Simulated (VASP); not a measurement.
# F2 in VASP: notebook, part 3 of 3

VASP 6.6.1. Earlier steps stand in the parts before.

### Step 6. Relaxation of the atoms, PBEsol

The input, INCAR:

```
ALGO     = Normal         # electronic algorithm
EDIFF    = 1E-7           # SCF threshold, eV
EDIFFG   = -0.005         # ionic threshold
ENCUT    = 400            # plane-wave cutoff, eV
GGA      = PS             # functional
IBRION   = 2              # ionic algorithm
ISIF     = 2              # what is computed and relaxed
ISMEAR   = 0              # smearing method
ISYM     = 0            
LASPH    = True           # aspherical terms in the spheres
LCHARG   = False          # write CHGCAR
LREAL    = False          # projectors in reciprocal space
LWAVE    = False          # write WAVECAR
NELM     = 100            # most SCF steps
NSW      = 90             # ionic steps
PREC     = Accurate       # precision mode
SIGMA    = 0.02           # smearing width, eV
```

The input, KPOINTS:

```
k-points
0
Gamma
  1 1 1
```

The input, POSCAR:

```
F
1.0
   10.0000000000      0.0000000000      0.0000000000
    0.0000000000     10.5000000000      0.0000000000
    0.0000000000      0.0000000000     11.0000000000
F
2
Direct
    0.5000000000      0.5000000000      0.4359090900
    0.5000000000      0.5000000000      0.5640909100
```

Potentials or basis: VASP PAW PBE potentials, release 64 (F_s).

Launch:

```bash
> cat potpaw_PBE.64/F_s/POTCAR > POTCAR
> mpirun -np 1 vasp_std > vasp.out
```

OUTCAR:

```text
EDIFF = 1E-7
   EDIFFG = -0.005
   ENCUT = 400
   GGA = PS
   IBRION = 2
   ISIF = 2
   ISMEAR = 0
   ISYM = 0
   LASPH = True
   LREAL = False
   NELM = 100
   NSW = 90
   PREC = Accurate

 ion  position               nearest neighbor table
   1  0.500  0.500  0.436-   2 1.41
   2  0.500  0.500  0.564-   1 1.41

IMPORTANT INFORMATION: All symmetrisations will be switched off!
NOSYMM: (Re-)initialisation of all symmetry stuff for point group C_1.

----------------------------------------------------------------------------------------

                                     Primitive cell

  volume of cell :    1155.0000

  direct lattice vectors                    reciprocal lattice vectors
    10.000000000  0.000000000  0.000000000     0.100000000  0.000000000  0.000000000
     0.000000000 10.500000000  0.000000000     0.000000000  0.095238095  0.000000000
     0.000000000  0.000000000 11.000000000     0.000000000  0.000000000  0.090909091

  length of vectors
    10.000000000 10.500000000 11.000000000     0.100000000  0.095238095  0.090909091

  position of ions in fractional coordinates (direct lattice)
     0.500000000  0.500000000  0.435909090
     0.500000000  0.500000000  0.564090910

  ion indices of the primitive-cell ions
   primitive index   ion index
                 1           1
                 2           2

----------------------------------------------------------------------------------------

 KPOINTS: k-points

Automatic generation of k-mesh.
 Grid dimensions read from file:
 generate k-points for:    1    1    1

 Generating k-lattice:

  Cartesian coordinates                     Fractional coordinates (reciprocal lattice)
     0.100000000  0.000000000  0.000000000     1.000000000  0.000000000  0.000000000
     0.000000000  0.095238095  0.000000000     0.000000000  1.000000000  0.000000000
     0.000000000  0.000000000  0.090909091     0.000000000  0.000000000  1.000000000

  Length of vectors
     0.100000000  0.095238095  0.090909091

[... 43 lines left out ...]
   EFERMI =   0.00;   METHOD = LEGACY
   ISMEAR =     0;   SIGMA  =   0.02  broadening in eV -4-tet -1-fermi 0-gaus
   EFERMI_NEDOS =   21; number of points for ismear=-14 and -15
   IALGO  =     38    algorithm
   IMIX   =      4    mixing-type and parameters
     AMIX     =   0.40;   BMIX     =  1.00
     AMIX_MAG =   1.60;   BMIX_MAG =  1.00
  volume/ion in A,a.u.               =     577.50      3897.16
  Fermi-wavevector in a.u.,A,eV,Ry     =   0.376060  0.710650  1.924149  0.141421
  Thomas-Fermi vector in A             =   1.307622
   LORBIT       =      0    0 simple, 1 ext, 2 COOP (PROOUT), +10 PAW based schemes
   GGA     = PS    functional components
   LHFCALC =     F    Hartree Fock is set to
   AEXX    =    0.0000 exact exchange contribution
   IVDW    =     0    specifies the selected vdW correction
   LEPSILON=     F    determine dielectric tensor
   LRPA    =     F    only Hartree local field effects (RPA)
 conjugate gradient relaxation of ions
 non-spin polarized calculation
 Gauss-broadening in eV      SIGMA  =   0.02
  energy-cutoff  :      400.00
  volume of cell :     1155.00
 maximum number of plane-waves:     20953
 NGX is ok and might be reduce to    70
   NGX = 33   NGY = 35   NGZ = 35

--------------------------------------- Ionic step        1  -------------------------------------------

 number of electron      13.9999978 magnetization

 Free energy of the ion-electron system (eV)
  ---------------------------------------------------
  ext. energy  EPLUGINS =         0.00000000
  ---------------------------------------------------
  free energy    TOTEN  =        -3.70015009 eV

  energy without entropy =       -3.70015009  energy(sigma->0) =       -3.70015009

------------------------ aborting loop because EDIFF is reached ----------------------------------------

  FORCE on cell =-STRESS in cart. coord.  units (eV):
  Direction    XX          YY          ZZ          XY          YZ          ZX
  --------------------------------------------------------------------------------------
  -------------------------------------------------------------------------------------
  Total       -0.0580757     -0.0613537      1.7078121     -0.0000000      0.0000000     -0.0000000
  in kB       -0.0805607     -0.0851078      2.3690198     -0.0000000      0.0000000     -0.0000000
  external PRESSURE =       0.7344504 kB  Pullay stress =       0.0000000 kB
[... 95 lines left out ...]
--------------------------------------- Ionic step        4  -------------------------------------------

 number of electron      13.9999982 magnetization

 Free energy of the ion-electron system (eV)
  ---------------------------------------------------
  ext. energy  EPLUGINS =         0.00000000
  ---------------------------------------------------
  free energy    TOTEN  =        -3.71750417 eV

  energy without entropy =       -3.71750417  energy(sigma->0) =       -3.71750417

 E-fermi :  -9.2710     XC(G=0):  -0.4463

 val. band max:       -9.3947199885   @ k =   0.0000   0.0000   0.0000
 cond. band min:      -6.3424515630   @ k =   0.0000   0.0000   0.0000
 fundamental gap:      3.0522684254
 Fermi energy:        -9.2709984487

 k-point     1 :       0.0000    0.0000    0.0000
  band No.  band energies     occupation
      1     -33.6001      2.00000
      2     -27.6119      2.00000
      3     -15.2172      2.00000
      4     -12.5750      2.00000
      5     -12.5749      2.00000
      6      -9.3947      2.00000
      7      -9.3947      2.00000
      8      -6.3425      0.00000
      9      -0.2241      0.00000
     10       1.0267      0.00000
     11       1.0280      0.00000
[... 27 lines left out ...]
  FREE ENERGIE OF THE ION-ELECTRON SYSTEM (eV)
  ---------------------------------------------------
  free  energy   TOTEN  =        -3.7175041666 eV

  energy  without entropy=       -3.7175041666  energy(sigma->0) =       -3.71750417

 reached required accuracy - stopping structural energy minimisation
```

CONTCAR:

```text
F
   1.00000000000000
    10.0000000000000000    0.0000000000000000    0.0000000000000000
     0.0000000000000000   10.5000000000000000    0.0000000000000000
     0.0000000000000000    0.0000000000000000   11.0000000000000000
  F
     2
Direct
     0.4999999999741883    0.5000000000169207    0.4346265249170356
     0.5000000000258117    0.4999999999830795    0.5653734750829644

  0.00000000E+00  0.00000000E+00  0.00000000E+00
  0.00000000E+00  0.00000000E+00  0.00000000E+00
```

It took 1.7 min on 1 thread of Intel Xeon 6975P-C (Granite Rapids), shared host; peak memory 0.71 GiB.

Results:

```
Free energy                     : -3.7175 eV
Energy gained by relaxing       : 8.7 meV/atom
Ionic steps                     : 4
Gap between the frontier levels : 3.05 eV
```

Forces in eV/Å, atoms in the order of the input:
```
F    0.000  0.000 -0.002
F    0.000  0.000  0.002
```

The path:
```tsv
step	energy change (eV)	largest force (eV/Å)	pressure (GPa)
1	0.0000	1.2692	0.07
2	0.1274	2.7496	-0.20
3	-0.0173	0.0210	-0.01
4	-0.0174	0.0023	-0.01
```

Final structure:
```
F
1.0
    10.00000    0.00000    0.00000
     0.00000   10.50000    0.00000
     0.00000    0.00000   11.00000
F
2
Direct
  0.50000 0.50000 0.43463
  0.50000 0.50000 0.56537
```

Levels at points of the mesh, in eV from the valence-band top:
| k point | band 5 | band 6 | band 7 | band 8 | band 9 | band 10 |
| --- | --- | --- | --- | --- | --- | --- |
| (0.00, 0.00, 0.00) | -3.18 | 0.00 | 0.00 | 3.05 | 9.17 | 10.42 |

Caveat: the PAW data sets were made with another functional, which shifts forces and pressure a little.

### Step 7. Relaxation of the atoms, RPBE

INCAR: that of step 6 with these lines changed.

```diff
@@ -3,4 +3,4 @@
 EDIFFG   = -0.005         # ionic threshold
-ENCUT    = 400            # plane-wave cutoff, eV
-GGA      = PS             # functional
+ENCUT    = 520            # plane-wave cutoff, eV
+GGA      = RP             # functional
 IBRION   = 2              # ionic algorithm
```

KPOINTS is that of step 6.

POSCAR is that of step 6.

Potentials or basis: VASP PAW PBE potentials, release 64 (F).

Launch:

```bash
> cat potpaw_PBE.64/F/POTCAR > POTCAR
> mpirun -np 1 vasp_std > vasp.out
```

It took 2.5 min on 1 thread of Intel Xeon 6975P-C (Granite Rapids), shared host; peak memory 1 GiB.

The run converged. Its results:

```yaml
Free_energy: -3.3993 eV
Energy_gained_by_relaxing: 4.9 meV/atom
Ionic_steps: 3
Largest_force_after_relaxing: 0.004 eV/Å
Gap_between_the_frontier_levels: 3.37 eV
```

Forces on the atoms (eV/Å):
```
F    0.000  0.000  0.004
F    0.000  0.000 -0.004
```

The path:
```
step  energy change (eV)  largest force (eV/Å)  pressure (GPa)
   1              0.0000                0.8457            0.04
   2              0.0395                1.6056           -0.12
   3             -0.0098                0.0039           -0.01
```

Final structure:
```xyz
2
Lattice="10.0000 0.0000 0.0000 0.0000 10.5000 0.0000 0.0000 0.0000 11.0000" Properties=species:S:1:pos:R:3 pbc="T T T"
F     5.0000    5.2500    4.7831
F     5.0000    5.2500    6.2169
```

Levels at points of the mesh, in eV from the valence-band top:
```csv
k point,band 5,band 6,band 7,band 8,band 9,band 10
"(0.00, 0.00, 0.00)",-3.18,0.00,0.00,3.37,9.02,10.27
```

Caveat: the PAW data sets were made with another functional, which shifts forces and pressure a little.

### Step 8. The runs side by side

```tsv
task	level	potentials or basis	cell	cutoff (eV)	gap on the mesh (eV)
relaxation of the atoms	PBEsol	VASP PAW PBE potentials, release 64 (F)	atoms relaxed	520	3.51
single point	PBEsol	VASP PAW PBE potentials, release 64 (F)	as given	520	3.51
relaxation of the atoms	PBEsol	VASP PAW PBE potentials, release 64 (F)	atoms relaxed	500	3.51
relaxation of the atoms	PBEsol	VASP PAW PBE potentials, release 64 (F_s)	atoms relaxed	400	3.05
relaxation of the atoms	RPBE	VASP PAW PBE potentials, release 64 (F)	atoms relaxed	520	3.37
```

Alike in all rows: no spin polarisation; k mesh 1 × 1 × 1; smearing gaussian 0.02 eV.

Caveats: the PAW data sets were made with another functional, which shifts forces and pressure a little.

Total energies depend on the potentials used, so only differences within one code and one set of settings carry meaning.
